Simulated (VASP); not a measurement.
# TbBe with revPBE + D3: from relaxation to properties, part 2 of 8

Wanted: the relaxed cell of TbBe and its properties. The cell is invented: it takes the structure of COD entry 1539648, TbZn (space group 221 there), with some of its atoms replaced by other elements, volume scaled by an estimate. It may not be a known or stable phase. The atoms of the start are displaced at random from the sites of a Pm-3m cell.

VASP 6.6.1, plane waves and PAW; the level of theory is named at each step.

So far. Step 2 (Rough relaxation of the start cell): By then 22 ionic steps had been finished.

## 3. Relaxing cell and atoms (revPBE + D3)

Level of this step: revPBE with D3, spin-polarised from a ferromagnetic start (one magnetic atom a cell); plane waves and PAW (Tb, Be); invented cell (VASP).

Properties are meant for the cell that this level of theory prefers, so cell and atoms are relaxed first (ISIF = 3) until forces and stress are small; EDIFFG sets the threshold.

INCAR

```
SYSTEM = TbBe
PREC = Accurate
ENCUT = 450
EDIFF = 1E-06
NELM = 100
ISMEAR = -1
SIGMA = 0.05
LREAL = .FALSE.
ALGO = Normal
GGA = RE
IVDW = 11
NBANDS = 17
ISPIN = 2
MAGMOM = 6 0
LMAXMIX = 6
LORBIT = 11
LWAVE = .FALSE.
LCHARG = .FALSE.
IBRION = 2
NSW = 60
ISIF = 3
EDIFFG = -0.01
```

POSCAR

```
TbBe
1.0
    3.3270847175      0.0015440307      0.0015774408
    0.0015425914      3.3316824916     -0.0023496879
    0.0015776042     -0.0023497703      3.3342121719
Tb Be
1 1
Direct
    0.0038661408      0.0003236729      0.9934883266
    0.5060238592      0.5026523271      0.4944546734
```

KPOINTS

```
Automatic mesh
0
Gamma
7 7 7
0 0 0
```

PAW data sets: Tb and Be (PBE family, release 64).

Launch:

```
$ mpirun -np 1 vasp_std
```

The log of the run:

```text
[banner, memory and clock lines left out]
running    1 mpi-ranks, on    1 nodes
 distrk:  each k-point on    1 cores,    1 groups
 distr:  one band on    1 cores,    1 groups

 POSCAR found type information on POSCAR TbBe
 POSCAR found :  2 types and       2 ions
 [... a notice as in an earlier step ...]

 LDA part: xc-table for (Slater+PW92), standard interpolation
 POSCAR, INCAR and KPOINTS ok, starting setup
 FFT: planning ... GRIDC
 FFT: planning ... GRID_SOFT
 FFT: planning ... GRID
 WAVECAR not read
 entering main loop
       N       E                     dE             d eps       ncg     rms          rms(c)
DAV:   1     0.100717894045E+03    0.10072E+03   -0.71991E+03 14280   0.510E+03
DAV:   2     0.145873076733E+01   -0.99259E+02   -0.90169E+02 14920   0.315E+02
DAV:   3    -0.115659957975E+02   -0.13025E+02   -0.12587E+02 17119   0.108E+02
DAV:   4    -0.130908994205E+02   -0.15249E+01   -0.15139E+01 22958   0.279E+01
DAV:   5    -0.131940391389E+02   -0.10314E+00   -0.10292E+00 20019   0.797E+00    0.519E+01
DAV:   6    -0.403596018714E+02   -0.27166E+02   -0.92727E+01 13201   0.399E+02    0.427E+02
DAV:   7    -0.288637062402E+02    0.11496E+02   -0.52845E+00 18832   0.326E+01    0.380E+02
DAV:   8    -0.231733970085E+02    0.56903E+01   -0.16841E+00 23233   0.145E+01    0.249E+02
DAV:   9    -0.155589674670E+02    0.76144E+01   -0.14538E+02 16217   0.109E+02    0.106E+02
DAV:  10    -0.157083263473E+02   -0.14936E+00   -0.50692E+00 21878   0.157E+01    0.638E+01
DAV:  11    -0.150177139039E+02    0.69061E+00   -0.38219E-01 22566   0.149E+01    0.789E+01
DAV:  12    -0.146822454447E+02    0.33547E+00   -0.16636E-01 22767   0.102E+01    0.892E+01
DAV:  13    -0.140439946238E+02    0.63825E+00   -0.20310E-01 18073   0.192E+01    0.102E+02
DAV:  14    -0.135248104487E+02    0.51918E+00   -0.16412E-01 19771   0.139E+01    0.974E+01
DAV:  15    -0.132312043787E+02    0.29361E+00   -0.90137E-02 21632   0.908E+00    0.955E+01
DAV:  16    -0.131233908613E+02    0.10781E+00   -0.38176E-02 23104   0.375E+00    0.940E+01
DAV:  17    -0.130619059121E+02    0.61485E-01   -0.11633E-02 22295   0.222E+00    0.927E+01
DAV:  18    -0.130215924827E+02    0.40313E-01   -0.41848E-03 22552   0.131E+00    0.882E+01
DAV:  19    -0.128819837497E+02    0.13961E+00   -0.13961E-02 14582   0.557E+00    0.775E+01
DAV:  20    -0.125078803063E+02    0.37410E+00   -0.37172E-01 13542   0.262E+01    0.420E+01
DAV:  21    -0.125187072002E+02   -0.10827E-01   -0.84937E-02 22422   0.340E+00    0.301E+01
DAV:  22    -0.125248864514E+02   -0.61793E-02   -0.12810E-02 22555   0.159E+00    0.280E+01
DAV:  23    -0.125332828060E+02   -0.83964E-02   -0.50883E-03 21741   0.205E+00    0.247E+01
DAV:  24    -0.125297688396E+02    0.35140E-02   -0.17140E-03 21686   0.896E-01    0.242E+01
DAV:  25    -0.125301266262E+02   -0.35779E-03   -0.41812E-04 21016   0.514E-01    0.224E+01
DAV:  26    -0.125239682642E+02    0.61584E-02   -0.12613E-02 15934   0.414E+00    0.196E+01
DAV:  27    -0.125273001476E+02   -0.33319E-02   -0.46763E-03 15748   0.242E+00    0.132E+01
DAV:  28    -0.125249664871E+02    0.23337E-02   -0.54018E-03 16363   0.274E+00    0.928E+00
DAV:  29    -0.125253303793E+02   -0.36389E-03   -0.17075E-03 17695   0.150E+00    0.793E+00
DAV:  30    -0.125253736972E+02   -0.43318E-04   -0.33319E-04 20238   0.609E-01    0.519E+00
DAV:  31    -0.125246751808E+02    0.69852E-03   -0.36949E-04 17250   0.721E-01    0.264E+00
DAV:  32    -0.125248076713E+02   -0.13249E-03   -0.30062E-04 18903   0.661E-01    0.168E+00
DAV:  33    -0.125250885221E+02   -0.28085E-03   -0.11529E-04 19774   0.452E-01    0.146E+00
DAV:  34    -0.125252040993E+02   -0.11558E-03   -0.73888E-05 19275   0.314E-01    0.989E-01
DAV:  35    -0.125252689659E+02   -0.64867E-04   -0.58069E-05 19400   0.244E-01    0.611E-01
DAV:  36    -0.125252879977E+02   -0.19032E-04   -0.34345E-05 19806   0.191E-01    0.500E-01
DAV:  37    -0.125253022806E+02   -0.14283E-04   -0.42928E-05 17291   0.211E-01    0.383E-01
DAV:  38    -0.125253014524E+02    0.82816E-06   -0.29305E-05 20964   0.138E-01    0.122E-01
DAV:  39    -0.125253014503E+02    0.21378E-08   -0.18604E-05 20941   0.986E-02    0.171E-01
DAV:  40    -0.125253020551E+02   -0.60485E-06   -0.71177E-06 15780   0.100E-01
   1 F= -.13524971E+02 E0= -.13492438E+02  d E =-.135250E+02  mag=     6.2810
 curvature:   0.00 expect dE= 0.000E+00 dE for cont linesearch  0.000E+00
 trial: gam= 0.00000 g(F)=  0.197E-03 g(S)=  0.240E-02 ort = 0.000E+00 (trialstep = 0.100E+01)
 search vector abs. value=  0.260E-02
 bond charge predicted
       N       E                     dE             d eps       ncg     rms          rms(c)
DAV:   1    -0.130774635627E+02   -0.55216E+00   -0.10186E+00 18678   0.286E+01    0.292E+01
DAV:   2    -0.209385300556E+02   -0.78611E+01   -0.65575E+01 14982   0.161E+02    0.616E+01
DAV:   3    -0.121746213573E+02    0.87639E+01   -0.32965E+01 13060   0.183E+02    0.317E+01
DAV:   4    -0.123424281846E+02   -0.16781E+00   -0.14664E+00 19328   0.886E+00    0.981E+00
DAV:   5    -0.125453999322E+02   -0.20297E+00   -0.35850E-01 18311   0.173E+01    0.205E+01
DAV:   6    -0.125650544681E+02   -0.19655E-01   -0.14465E-01 18991   0.152E+01    0.101E+01
DAV:   7    -0.125344798826E+02    0.30575E-01   -0.71365E-02 18279   0.992E+00    0.289E+00
DAV:   8    -0.125369955763E+02   -0.25157E-02   -0.11456E-02 22017   0.260E+00    0.212E+00
DAV:   9    -0.125376364889E+02   -0.64091E-03   -0.23680E-03 22750   0.147E+00    0.243E+00
DAV:  10    -0.125376143457E+02    0.22143E-04   -0.56092E-04 21916   0.101E+00    0.208E+00
DAV:  11    -0.125377495072E+02   -0.13516E-03   -0.56025E-04 20983   0.611E-01    0.197E+00
DAV:  12    -0.125377969606E+02   -0.47453E-04   -0.34970E-04 21345   0.806E-01    0.231E+00
DAV:  13    -0.125378317032E+02   -0.34743E-04   -0.39518E-04 19448   0.566E-01    0.208E+00
DAV:  14    -0.125378362756E+02   -0.45724E-05   -0.90921E-05 22879   0.395E-01    0.212E+00
DAV:  15    -0.125378513158E+02   -0.15040E-04   -0.37571E-05 22834   0.211E-01    0.220E+00
DAV:  16    -0.125378555267E+02   -0.42109E-05   -0.59012E-06 14599   0.108E-01    0.227E+00
DAV:  17    -0.125378606760E+02   -0.51493E-05   -0.76338E-06 14663   0.733E-02    0.241E+00
DAV:  18    -0.125378617285E+02   -0.10525E-05   -0.12392E-06  8197   0.565E-02    0.245E+00
DAV:  19    -0.125378614508E+02    0.27771E-06   -0.11591E-05 15533   0.872E-02    0.269E+00
DAV:  20    -0.125378639642E+02   -0.25134E-05   -0.83717E-07  7325   0.353E-02    0.271E+00
DAV:  21    -0.125378646288E+02   -0.66460E-06   -0.95061E-07  7867   0.216E-02
   2 F= -.13525425E+02 E0= -.13492840E+02  d E =-.454049E-03  mag=     6.2714
[... from here on, the cycles between the ionic steps are left out ...]
   3 F= -.13525176E+02 E0= -.13492410E+02  d E =-.205336E-03  mag=     6.2672
   4 F= -.13525362E+02 E0= -.13492596E+02  d E =-.391434E-03  mag=     6.2676
   5 F= -.13525391E+02 E0= -.13492535E+02  d E =-.420366E-03  mag=     6.2664
   6 F= -.13525384E+02 E0= -.13492650E+02  d E =0.694537E-05  mag=     6.2684
   7 F= -.13525394E+02 E0= -.13492676E+02  d E =-.249549E-05  mag=     6.2696
   8 F= -.13525411E+02 E0= -.13492679E+02  d E =-.175382E-04  mag=     6.2693
   9 F= -.13525460E+02 E0= -.13492729E+02  d E =-.661756E-04  mag=     6.2699
  10 F= -.13525539E+02 E0= -.13492828E+02  d E =-.145352E-03  mag=     6.2700
  11 F= -.13525635E+02 E0= -.13492892E+02  d E =-.241347E-03  mag=     6.2700
  12 F= -.13525602E+02 E0= -.13492890E+02  d E =-.208087E-03  mag=     6.2698
  13 F= -.13525619E+02 E0= -.13492959E+02  d E =-.224901E-03  mag=     6.2714
  14 F= -.13525628E+02 E0= -.13492950E+02  d E =-.234229E-03  mag=     6.2714
 curvature:  -0.09 expect dE=-0.987E-05 dE for cont linesearch -0.106E-05
 ZBRENT: interpolating
 opt :   0.6675  next Energy=   -13.525629 (dE=-0.235E-03)
 bond charge predicted
       N       E                     dE             d eps       ncg     rms          rms(c)
DAV:   1    -0.125361863745E+02    0.40813E-04   -0.40029E-05 20391   0.245E-01    0.989E-02
DAV:   2    -0.125364533412E+02   -0.26697E-03   -0.36099E-04 12499   0.742E-01    0.597E-01
DAV:   3    -0.125361678627E+02    0.28548E-03   -0.26501E-04 12073   0.629E-01    0.662E-02
DAV:   4    -0.125361783091E+02   -0.10446E-04   -0.75055E-06 18265   0.348E-02    0.462E-02
DAV:   5    -0.125361790039E+02   -0.69479E-06   -0.31131E-07  6287   0.269E-02
  15 F= -.13525630E+02 E0= -.13492937E+02  d E =-.236535E-03  mag=     6.2711
 curvature:  -0.07 expect dE=-0.380E-06 dE for cont linesearch -0.453E-08
 trial: gam=-0.06761 g(F)=  0.182E-06 g(S)=  0.513E-05 ort = 0.876E-05 (trialstep = 0.159E+00)
 search vector abs. value=  0.967E-05
 reached required accuracy - stopping structural energy minimisation
```

Wall time 9.7 min (1 MPI rank of Intel Xeon 6975P-C (Granite Rapids), shared host); peak memory 0.32 GiB.

From OUTCAR (step 3):

```text
ion  position               nearest neighbor table
   1  0.004  0.000  0.993-   2 2.87   2 2.88   2 2.88   2 2.88   2 2.88   2 2.89   2 2.89   2 2.90

  LATTYP: Found a triclinic cell.
 ALAT       =     4.7062796372
 B/A-ratio  =     0.7069459756
 C/A-ratio  =     1.0022402069
 COS(alpha) =     0.0000147752
 COS(beta)  =     0.5007507359
 COS(gamma) =     0.7062899073

 Subroutine GETGRP returns: Found  1 space group operations
 (whereof  1 operations were pure point group operations)

The static configuration has the point symmetry C_1 .

 Found    172 irreducible k-points:

   k-points           NKPTS =    172   k-points in BZ     NKDIM =    172   number of bands    NBANDS=     17

   dimension x,y,z NGX =    24 NGY =   24 NGZ =   24
   dimension x,y,z NGXF=    48 NGYF=   48 NGZF=   48

   ENCUT  =  450.0 eV  33.07 Ry    5.75 a.u.   5.75  5.76  5.77*2*pi/ulx,y,z

   NELECT =      21.0000    total number of electrons

 k-points in reciprocal lattice and weights: Automatic mesh
   0.00000000  0.00000000  0.00000000       0.003
   0.14285714  0.00000000  0.00000000       0.006
   0.28571429  0.00000000  0.00000000       0.006
   0.42857143  0.00000000  0.00000000       0.006
  -0.00000000  0.14285714 -0.00000000       0.006
   0.14285714  0.14285714 -0.00000000       0.006
   0.28571429  0.14285714 -0.00000000       0.006
   0.42857143  0.14285714 -0.00000000       0.006
  -0.42857143  0.14285714  0.00000000       0.006
[...]
-0.28571429 -0.14285714  0.42857143       0.006
  -0.14285714 -0.14285714  0.42857143       0.006

 Edisp (eV)   -0.98940

 average (electrostatic) potential at core
       1 -41.2596       2 -35.8166

 E-fermi :   3.8142

 spin component 1
 k-point     1 :       0.0000    0.0000    0.0000
  band No.  band energies     occupation
    ...
     10      -0.4900      1.00000
     11      -0.4898      1.00000
     12      -0.4892      1.00000
     13       3.1915      1.00000
     14       3.1916      1.00000
     15       8.3619      0.00000
     16       8.3638      0.00000
     17       8.3662      0.00000

 k-point     2 :       0.1429    0.0000    0.0000
  band No.  band energies     occupation
    ...
     10      -0.5018      1.00000
     11      -0.4817      1.00000
     12      -0.4812      1.00000
     13       3.2491      0.99999
     14       3.3465      0.99991
     15       7.2120      0.00000
     16       7.2154      0.00000
     17       8.1163      0.00000

 k-point     3 :       0.2857    0.0000    0.0000
  band No.  band energies     occupation
    ...
     10      -0.5271      1.00000
     11      -0.4610      1.00000
     12      -0.4603      1.00000
     13       2.7703      1.00000
     14       3.7318      0.83869
     15       5.9825      0.00000
     16       5.9870      0.00000
     17       8.6823      0.00000

 k-point     4 :       0.4286    0.0000    0.0000
  band No.  band energies     occupation
    ...
      9      -0.5461      1.00000
     10      -0.4404      1.00000
     11      -0.4396      1.00000
     12      -0.2385      1.00000
     13       1.5759      1.00000
     14       4.0926      0.00381
     15       5.2888      0.00000
     16       5.2938      0.00000
     17       9.8160      0.00000

 k-point     5 :      -0.0000    0.1429   -0.0000
  band No.  band energies     occupation
    ...
     10      -0.5015      1.00000
     11      -0.4819      1.00000
     12      -0.4813      1.00000
     13       3.2485      0.99999
     14       3.3464      0.99991
     15       7.2123      0.00000
     16       7.2166      0.00000
     17       8.1146      0.00000

 k-point     6 :       0.1429    0.1429   -0.0000
  band No.  band energies     occupation
    ...
     10      -0.4993      1.00000
     11      -0.4884      1.00000
     12      -0.4737      1.00000
     13       3.3921      0.99978
     14       3.4370      0.99947
     15       6.2147      0.00000
     16       6.9314      0.00000
     17       8.6002      0.00000

 Edisp (eV)   -0.98945

  Total      -0.01011    -0.00718    -0.00592     0.00101    -0.00296     0.00142
  in kB      -0.43368    -0.30773    -0.25404     0.04317    -0.12680     0.06103
  external pressure =       -0.33 kB  Pullay stress =        0.00 kB

  energy-cutoff  :      450.00
  volume of cell :       37.37
      direct lattice vectors                 reciprocal lattice vectors
     3.342774850 -0.000293235 -0.000401382     0.299152670  0.000026450  0.000036079
    -0.000295685  3.343249892  0.000686535     0.000026231  0.299110172 -0.000061525
    -0.000403313  0.000687788  3.343600215     0.000035906 -0.000061413  0.299078835

 POSITION                                       TOTAL-FORCE (eV/Angst)
 -----------------------------------------------------------------------------------
      0.01617      0.00578      3.32359        -0.000889     -0.000999     -0.000310
      1.68753      1.67667      1.65163         0.000889      0.000999      0.000310
 -----------------------------------------------------------------------------------
    total drift:                               -0.001241     -0.000060      0.001764

  FREE ENERGIE OF THE ION-ELECTRON SYSTEM (eV)
  ---------------------------------------------------
  free  energy   TOTEN  =       -13.5256304454 eV

  energy  without entropy=      -13.4602442007  energy(sigma->0) =      -13.49293732

 reached required accuracy - stopping structural energy minimisation

 total charge
# of ion       s       p       d       f       tot
--------------------------------------------------
    1        2.069   5.636   0.611   8.012  16.328
    2        0.469   0.478   0.000   0.000   0.947
--------------------------------------------------
tot          2.538   6.114   0.611   8.012  17.275

 magnetization (x)
# of ion       s       p       d       f       tot
--------------------------------------------------
    1        0.004  -0.044   0.154   5.799   5.912
    2       -0.013   0.018   0.000   0.000   0.005
--------------------------------------------------
tot         -0.010  -0.026   0.154   5.799   5.917

[... 6 further parts left out ...]
```

CONTCAR:

```
TbBe
   1.00000000000000
     3.3427748499854739   -0.0002932354233004   -0.0004013817716280
    -0.0002956853970970    3.3432498920095641    0.0006865352055083
    -0.0004033128296873    0.0006877879465197    3.3436002151092845
  Tb              Be
     1     1
Direct
     0.0049559400373934    0.0015253614894803    0.9940168327809752
     0.5049340599626052    0.5014506385105236    0.4939261672190263
```

The cell holds one magnetic atom, so no antiferromagnetic order fits into it. The k-mesh is coarse for a metal. Without U or exact exchange the f electrons of Tb come out too delocalised, which can shrink the cell and pin f bands at the Fermi level. LASPH is off, so gradient terms of the non-spherical density inside the spheres are left out; for open d or f shells this can shift gaps and moments. The PAW data sets were made with PBE, which is usual practice but a small mismatch for other functionals. Dispersion corrections of this kind ignore metallic screening and tend to overbind metals.

The steps of the relaxation:

```
step  energy less that of the first step (eV)  largest force (eV/Å)  pressure (GPa)  volume (Å³)
   1                                   0.0000                0.0452            0.78        36.96
   2                                  -0.0005                0.0262            0.10        37.44
   3                                  -0.0002                0.0225           -0.54        37.55
   4                                  -0.0004                0.0253           -0.30        37.47
   5                                  -0.0004                0.0259            0.18        37.45
   6                                  -0.0004                0.0195           -0.68        37.48
   7                                  -0.0004                0.0234           -0.39        37.46
   8                                  -0.0004                0.0225           -0.26        37.46
   9                                  -0.0005                0.0192           -0.18        37.44
  10                                  -0.0006                0.0124           -0.26        37.42
  11                                  -0.0007                0.0016            0.26        37.36
  12                                  -0.0006                0.0032           -0.23        37.39
  13                                  -0.0006                0.0008           -0.36        37.38
  14                                  -0.0007                0.0007           -0.16        37.37
  15                                  -0.0007                0.0014           -0.03        37.37
```

```
     cell as run  before  after  change
           a (Å)   3.327  3.343  +0.5 %
           b (Å)   3.332  3.343  +0.3 %
           c (Å)   3.334  3.344  +0.3 %
           α (°)   90.08  89.98  -0.1 %
           β (°)   89.95  90.01  +0.1 %
           γ (°)   89.95  90.01  +0.1 %
volume (Å³/atom)   18.48  18.68  +1.1 %
```

The relaxed structure:

```xyz
2
Lattice="3.3428 -0.0003 -0.0004 -0.0003 3.3432 0.0007 -0.0004 0.0007 3.3436" Properties=species:S:1:pos:R:3 pbc="T T T"
Tb    0.0162    0.0058    3.3236
Be    1.6875    1.6767    1.6516
```

Numbers from this step:

```
electrons                                         : 21
bands                                             : 17
irreducible k-points                              : 172
symmetry operations                               : 1
free energy (TOTEN)                               : -13.53 eV
energy at zero smearing                           : -13.49 eV
Fermi energy                                      : 3.814 eV
pressure                                          : -0.03318 GPa
moment of the cell, from the last line of the log : 6.271 μB
metallic                                          : yes
SCF cycles over all ionic steps                   : 168
```

Spin moment in the PAW sphere by atom:

```
atom  spin moment in the PAW sphere (μB)
 Tb1                                5.91
 Be2                                0.01
```

It ends with a largest force of 0.001 eV/Å and a pressure of -0.03 GPa.

## Rerun: LASPH was left off

The input of the cell relaxation in step 3 doesn't set LASPH, which is off by default. Inside the PAW spheres, exchange and correlation then miss part of what the density's non-spherical shape contributes. That usually matters most for d and f shells, such as those of Tb, and VASP doesn't warn of it.

The rerun turns LASPH on. Its thresholds are tighter too, and the first input is also run with tightened thresholds, to tell their effect from the setting's. Changes to INCAR:

```diff
-EDIFF = 1E-06
+EDIFF = 1E-08
-NELM = 100
+NELM = 300
-NSW = 60
+NSW = 200
-EDIFFG = -0.01
+EDIFFG = -0.0035
+KPAR = 2
+LASPH = .TRUE.
```

KPAR shares the k points among the ranks. Started by `mpirun -np 2 vasp_std`, it ends with:

```text
DAV:  40    -0.125986947975E+02    0.13242E-07   -0.61728E-08 16319   0.140E-02    0.144E-03
DAV:  41    -0.125986948263E+02   -0.28847E-07   -0.29746E-08 11355   0.848E-03    0.113E-03
DAV:  42    -0.125986948293E+02   -0.29931E-08   -0.30915E-09  6126   0.181E-03
  23 F= -.13583006E+02 E0= -.13555560E+02  d E =-.249924E-05  mag=     6.2436
 trial-energy change:   -0.000002  1 .order   -0.000001   -0.000004    0.000002
 step:   1.3382(harm=  1.0079)  dis= 0.00001  next Energy=   -13.583006 (dE=-0.265E-05)
 reached required accuracy - stopping structural energy minimisation
```

Before and after:

| run | LASPH | volume (Å³/atom) | lattice constant a (Å) | moment of the cell (μB) | largest atomic moment (μB) | wall time |
| --- | --- | --- | --- | --- | --- | --- |
| first run | off | 18.684 | 3.343 | 6.271 | 5.912 | 9.7 min |
| tighter thresholds | off | 18.621 | 3.339 | 6.274 | 5.915 | 20 min |
| rerun | on | 18.787 | 3.349 | 6.244 | 5.879 | 2.6 h |

The first run was on 1 MPI rank of Intel Xeon 6975P-C (Granite Rapids), shared host. The new runs used another build of VASP 6.6.1, on 2 MPI ranks of AMD EPYC (Zen 4) in a virtual machine, shared host.

The volume goes from 18.684 to 18.787 Å³/atom (+0.6 %). An open f shell has many self-consistent states close together, and a small change of settings can tip a run from one into another. So part of these changes can be a change of state, and no run here is shown to hold the lowest.

(Continued in part 3 of 8.)

[Lines on the potential files, build, host, timing and source positions are cut from VASP's logs without a mark.]

[Logs are printed without paths, hosts, clocks, repeated set-up lines and the standing remarks that a program may print on its own settings, such as how far it seeks lower states.]

[Hosts, paths, dates, database ids (printed as entryN), source tags and the programs' standing remarks are cut or masked in the printed files.]

[In band tables of VASP the shares of atoms and orbitals are scaled to a sum of 1 inside the atoms' spheres.]
